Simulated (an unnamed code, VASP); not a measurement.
# Mo2N in two plane-wave programs, part 2 of 2

Wanted: the spread between two codes on one cell, functional and k mesh. The cell is taken from a series of runs on this material, whose earlier steps may have relaxed, scaled, displaced or heated it; both programs get it as it stands.

VASP 6.6.1 and the unnamed code.

So far: The starting structure; VASP: zone-centre phonons, PBE.

**3. The unnamed code: zone-centre phonons, PBE**

Level of this step: the unnamed code beside VASP: Kohn-Sham DFT, plane waves, PBE (unnamed code).

The unnamed code runs on its PAW soft_1 files.

The same cell, functional, mesh and smearing now go to the unnamed code, which takes its cutoff from its data sets.

Contents of input.yaml:

```yaml
crystal:
  lattice:
    - [2.8291568966, 0.0, 0.0]
    - [-1.4145784483, 2.4501217438, 0.0]
    - [0.0, 0.0, 28.6]
  atoms:
    - { symbol: "N", position: [0.0, 0.0, 0.3496503497] }
    - { symbol: Mo, position: [0.3333333333, 0.6666666667, 0.3971384818] }
    - { symbol: Mo, position: [0.6666666667, 0.3333333333, 0.3021622175] }
  periodic: [true, true, false]
kpoints:
  mp_grid: { grid: [18, 18, 1] }
hamiltonian:
  xc: pbe
  pseudopotentials: { kind: paw, paw: { folder: soft_1 } }
scf:
  occupations: { method: methfessel_paxton, width: 0.2 }
output:
  eigenvalues: true
phonons:
  method: dfpt
```

Launch:

```bash
$ dft run input.yaml --threads 4 --pin off --max-ram 16384MiB --backend cpu --events-out ev --progress --plain --runs-dir out
```

Numbers of over 12 decimals in the logs are rounded to 6 here.

Log:

```text
Warning: crystal.symmetry: narrowed to the stabiliser of the run's FFT grids — unitary ops 12 → 6. A phonons.method: dfpt run fills in the rows of the dynamical matrix that it does not solve by its symmetry operations, which is exact only for operations that map its FFT grids onto themselves: filled in by any other, the frequencies could depend on the order in which like atoms are typed, or, by more than the grids' own error, on where the crystal sits among the grids' points. Excluded: 6 operations. The run can therefore solve more perturbations, solve them on more k-points, or both, and cost more. [rest of the remark cut]
Engine: dft, aarch64-unknown-linux-gnu
Pseudopotentials: kind: paw
Pseudopotential: N, paw, valence charge 5, recommended cutoff 420 eV (normal), soft_1/N.paw
Pseudopotential: Mo, paw, valence charge 14, recommended cutoff 420 eV (normal), soft_1/Mo.paw
Functional definition: PBE
  parameter kappa = 0.804
  parameter beta = 0.066725
  exchange = pbe_x(kappa = kappa, mu = beta*pi^2/3)
  correlation = pbe_c(beta = beta)
Crystal: 3 atoms, lattice volume = 198.249 Å³
Basis set: ecut = 420 eV, 3911 PW (Γ), exchange–correlation on 40×40×384 points (8 copies of the dense FFT grid, shifted against one another)
Bands: 21, of which v1, the nominal top of the filled ones, is band 17 counted from 1 (16 counted from 0)
Symmetry: 12 space group operations
k-points: 91 of 324 (irreducible under 2 space group operations, time reversal used)
Non-local potential: N, projectors of the file, l = 0: 2, l = 1: 2, l = 2: 1
Non-local potential: Mo, projectors of the file, l = 0: 3, l = 1: 2, l = 2: 2, l = 3: 1
PAW form: soft (Blöchl's): semilocal exchange-correlation on the pseudo side does not see the compensation charge
PAW one-centre angular grid: N, 110 points (default); XC on 64 Gauss nodes
PAW one-centre angular grid: Mo, 590 points (default); XC on 64 Gauss nodes
Initial density: superposition of atomic densities (neutral atoms: chi_scale 0, normalization atom)
Initial wavefunctions: pseudopotential atomic-orbital guess
Functional: x = pbe(κ = 0.804, μ = 0.219515), c = pbe(β = 0.066725)
SCF iter   1: F=—  HF=-10297.625528 eV  |F-HF|=—  |Δ(HF+E_count)|=         —  Δρ=7.65e-2  dr2=1.59e1  ethr=3.10e-3  ⟨swp⟩=12.5  Hψ=34191  notcnv=0
automatic band count: the SCF goes on with 25 bands, as 21 were too few: they end inside the smearing window of the response
preconditioner: auto → LDOS  [metal: Δε(μ)=0.036 eV  Ē_g=9.842 eV  σ=0.200 eV  W_gap=0.15  n_scr=18 (ndim 8)  ℏωp=10.9 eV  f_vac=0.734  D(μ)=2.14/eV (n_scr^D=12)  β→1.0]
SCF iter   2: F=—  HF=-10295.097066 eV  |F-HF|=—  |Δ(HF+E_count)|=    2.53e0  S|Δr|=    0.00e0  Δρ=5.57e-2  dr2=6.36e0  ethr=3.10e-3  ⟨swp⟩=5.3  Hψ=8019  notcnv=0  defer=178
SCF iter   3: F=—  HF=-10293.917492 eV  |F-HF|=—  |Δ(HF+E_count)|=    1.18e0  S|Δr|=    0.00e0  Δρ=7.94e-3  dr2=1.77e-1  ethr=3.10e-3  ⟨swp⟩=4.1  Hψ=6509  notcnv=0  defer=149
SCF iter   4: F=—  HF=-10293.892335 eV  |F-HF|=—  |Δ(HF+E_count)|=   2.52e-2  S|Δr|=    0.00e0  Δρ=1.65e-3  dr2=6.08e-3  ethr=5.35e-4  ⟨swp⟩=3.5  Hψ=5421  notcnv=0  defer=159
SCF iter   5: F=—  HF=-10293.890873 eV  |F-HF|=—  |Δ(HF+E_count)|=   1.46e-3  S|Δr|=    0.00e0  Δρ=5.92e-4  dr2=6.56e-4  ethr=1.84e-5  ⟨swp⟩=4.3  Hψ=5274  notcnv=0  defer=159
SCF iter   6: F=—  HF=-10293.890913 eV  |F-HF|=—  |Δ(HF+E_count)|=   4.03e-5  S|Δr|=    0.00e0  Δρ=1.68e-4  dr2=8.65e-5  ethr=1.99e-6  ⟨swp⟩=3.8  Hψ=4824  notcnv=0  defer=159
SCF iter   7: F=—  HF=-10293.890933 eV  |F-HF|=—  |Δ(HF+E_count)|=   1.97e-5  S|Δr|=    0.00e0  Δρ=4.22e-5  dr2=7.42e-6  ethr=2.62e-7  ⟨swp⟩=4.0  Hψ=4822  notcnv=0  defer=159
SCF iter   8: F=—  HF=-10293.890936 eV  |F-HF|=—  |Δ(HF+E_count)|=   3.35e-6  S|Δr|=    0.00e0  Δρ=1.34e-5  dr2=5.48e-7  ethr=2.25e-8  ⟨swp⟩=3.4  Hψ=3970  notcnv=0  defer=159
SCF iter   9: F=—  HF=-10293.891084 eV  |F-HF|=—  |Δ(HF+E_count)|=   1.48e-4  S|Δr|=    0.00e0  Δρ=5.20e-6  dr2=9.16e-8  ethr=1.66e-9  ⟨swp⟩=3.7  Hψ=4544  notcnv=0  defer=159
SCF iter  10: F=—  HF=-10293.891084 eV  |F-HF|=—  |Δ(HF+E_count)|=   1.46e-8  S|Δr|=    0.00e0  Δρ=1.34e-6  dr2=5.65e-9  ethr=2.78e-10  ⟨swp⟩=3.7  Hψ=4161  notcnv=0  defer=159
SCF iter  11: F=—  HF=-10293.891084 eV  |F-HF|=—  |Δ(HF+E_count)|=   3.35e-8  S|Δr|=    0.00e0  Δρ=5.76e-7  dr2=2.86e-10  ethr=1.71e-11  ⟨swp⟩=3.9  Hψ=4819  notcnv=0  defer=159
SCF iter  12: F=-10293.891084 eV  HF=-10293.891084 eV  |F-HF|=7.48e-10  |Δ(HF+E_count)|=   1.70e-9  S|Δr|=    0.00e0  Δρ=7.50e-8  dr2=6.44e-12  ethr=1.00e-12  ⟨swp⟩=23.5  Hψ=24319  notcnv=0
SCF 1 converged in 12 iterations: F = -10293.891084 eV  dr2 = 6.44e-12
  greatest PAW one-centre occupation: 0.999 electrons in one spin orbital (limit 2), on the Mo atom at site 2 (counted from 0), in its partial waves of l = 0
DFPT response loops at Γ: preconditioner auto → none (partly filled bands, converged f_vac=0.743); β = 0.50; Broyden in place of MSR1
SCF converged after 12 iterations
Stability not checked: this state was not tested for a lower state beside it, because cold or Methfessel-Paxton smearing, or corrected tetrahedra, fill the levels in a way that the test cannot read (fill_not_monotonic; see scf.lower_state_search)
Free energy (F): -10293.891084 eV
Harris-Foulkes:  -10293.891084 eV  (|F-HF|=7.48e-10)
Internal energy: -10293.888212 eV  (E = F + TS)
E sigma→0 (E₀):  -10293.890366 eV
Entropy (-TS):   -0.002872 eV (-0.957 meV/atom)
Fermi energy:    -5.001195 eV
--- Per-component energies (eV) ---
  E_band       = -927.811095
  E_kinetic    = 970.341354
  E_local      = -81590.449861  (includes V_loc(G=0)·N_el)
  E_nonlocal   = 333.038380
  E_hartree    = 40104.723564
  E_xc         = -409.024123
  E_vxc        = -510.965721  (∫ρ·V_xc dr)
  E_paw        = -6551.577450  (= ΣΔE_a)
  E_vpaw       = -339.223255  (= ΣTr[D̂ρ^β])
  E_aug_tail   = 0.000997  (compensation charges beyond the density's cutoff)
  E_ewald      = 36849.058927
  E_smearing   = -0.002872  (= −TS)
  E_closure    = -0.000000  (closes the sum)
  Σ components = -10293.891084   (vs F -10293.891084, Δ=0.00e0)
--- Band table (eV; the first three rows and the last of 91) ---
  k-point 0: bands = [... 13 lower, -6.2724, -6.2724, -6.0891, -5.8930, -5.2276, -4.5919, -4.5919, -4.3326, ... 4 higher]
  k-point 1: bands = [... 13 lower, -6.5192, -6.1757, -6.0206, -5.9626, -5.3186, -4.7260, -4.6997, -4.1672, ... 4 higher]
  k-point 2: bands = [... 13 lower, -6.9784, -6.2726, -5.9081, -5.8906, -5.2378, -4.8407, -4.7574, -3.9540, ... 4 higher]
  k-point 90: bands = [... 13 lower, -6.9030, -6.5727, -6.1556, -4.8766, -3.8128, -3.4040, -2.5011, -2.1283, ... 4 higher]
  ° read free of the cell's end (the report's vacuum.weakly_bound_levels)
--- Phonons (Γ-DFPT): 6 representative perturbations + reference, on 91 of 324 k-points (Σ response iterations 35) ---
  ASR residual: 4.713e-5 → 0.000e0 eV/Å²; symmetrization residual: 1.993e-5 eV/Å²
  The last average, over the group as it would stand without the narrowing to the FFT grids, took up to 4.236e-7 eV/Å² of the zone centre's force constants
  ASR residual per site (eV/Å²): 4.71e-5 2.20e-5 2.27e-5
  Γ frequencies (cm⁻¹): 0.00 0.00 0.00 123.63 123.63 177.60 216.69 216.69 607.80
  non-analytic LO–TO correction: not included (Born effective charges unavailable; polar crystals: no LO–TO splitting at Γ)
```

The job ended after 98 s (4 threads of Arm Neoverse V1, shared host; peak memory 1.4 GiB).

**4. Side by side**

Known differences besides the potentials themselves: the unnamed code cuts the interaction across the vacuum, VASP repeats the sheet with a dipole correction (LDIPOL); the cutoff is 420 eV in the unnamed code and 600 eV in VASP. Total energies have different zeros and are not compared.

Compared:

| quantity | unnamed code | VASP | difference |
| --- | --- | --- | --- |
| frequency 1 of the sorted lists (cm⁻¹) | 0.0 | -588.2 | +588.2 |

That frequency is where the two lists differ most. Here are all the zone-centre modes by rising frequency (cm⁻¹; imaginary ones negative). Three are rigid translations and should lie at zero:

| program | modes |
| --- | --- |
| unnamed code | 0.0, 0.0, 0.0, 123.6, 123.6, 177.6, 216.7, 216.7, 607.8 |
| VASP | -588.2, 0.0, 0.0, 124.3, 124.3, 179.2, 222.9, 222.9, 674.2 |

Not compared: the zone-centre modes one by one (VASP has an acoustic mode far from zero). Where the cell holds vacuum, a pressure given here is an average over it and none of the material.

**5. Outcome**

- difference in frequency 1 of the sorted lists (zone-centre phonons, PBE): 588 cm⁻¹

In words: The difference in frequency 1 of the sorted lists is 588 cm⁻¹ (zone-centre phonons, PBE). What causes the difference of the zone-centre phonons, PBE pair stays open here. Such differences can come from data sets, numerical settings and the points named under the comparisons, not from the functional's error against experiment.

**Correction: the dipole correction in a response run**

The run discussed here is shown in an earlier part, not in this one.

The input of VASP's phonon run of Mo2N at PBE combines linear response (IBRION = 8) with the dipole correction (LDIPOL). VASP doesn't warn of that, but in this version the combination can spoil the modes that move atoms along the normal. The modes show it: a free slab can be moved in any direction at no cost, so three of them must be zero, yet only two lie within 10 cm⁻¹ of zero.

The rerun leaves the dipole correction out. Changes to INCAR:

```diff
-LDIPOL = .TRUE.
-IDIPOL = 3
-DIPOL = 0.5 0.5 0.35
-LVHAR = .TRUE.
-KPAR = 2
+KPAR = 8
```

KPAR shares the k points among the ranks. Before and after:

| run | LDIPOL |
| --- | --- |
| first run | on |
| rerun | off |
| finite displacements | on |

The modes in cm⁻¹, with imaginary ones negative and each column sorted, so that a row need not be the same vibration throughout:

| no. | first run | rerun | finite displacements | unnamed code, unchanged |
| --- | --- | --- | --- | --- |
| 1 | -588.2 | -0.4 | -0.4 | 0.0 |
| 2 | 0.0 | -0.1 | -0.4 | 0.0 |
| 3 | 0.0 | -0.1 | 0.0 | 0.0 |
| 4 | 124.3 | 124.3 | 123.9 | 123.6 |
| 5 | 124.3 | 124.3 | 123.9 | 123.6 |
| 6 | 179.2 | 178.5 | 178.5 | 177.6 |
| 7 | 222.9 | 222.9 | 216.8 | 216.7 |
| 8 | 222.9 | 222.9 | 216.8 | 216.7 |
| 9 | 674.2 | 609.3 | 609.3 | 607.8 |

Finite displacements (IBRION = 6) are an independent check, and do work with the dipole correction. Row by row, the rerun and that check differ most at no. 7 (222.9 against 216.8 cm⁻¹) and no. 8 (222.9 against 216.8 cm⁻¹). Where the two methods differ, the frequency stays in doubt. The first run was on 2 MPI ranks of AMD EPYC 9R45 (Zen 5), shared host. The new runs used another build of VASP 6.6.1, on 8 MPI ranks of AMD EPYC (Zen 3) in a virtual machine, shared host.

Row by row, the first run and the rerun differ most at no. 1 (-588.2 against -0.4 cm⁻¹) and no. 9 (674.2 against 609.3 cm⁻¹). Row by row, the rerun and the unnamed code differ most at no. 7 (222.9 against 216.7 cm⁻¹) and no. 8 (222.9 against 216.7 cm⁻¹). The new values replace the first ones. The other numbers above are still those of the first settings.

[Lines on the potential files, build, host, timing and source positions are cut from VASP's logs without a mark.]

[Logs are printed without paths, hosts, clocks, repeated set-up lines and the standing remarks that a program may print on its own settings, such as how far it seeks lower states.]

[Hosts, paths, dates, database ids (printed as entryN), source tags and the programs' standing remarks are cut or masked in the printed files.]

[VASP runs that did not converge can be left out without a line of their own.]
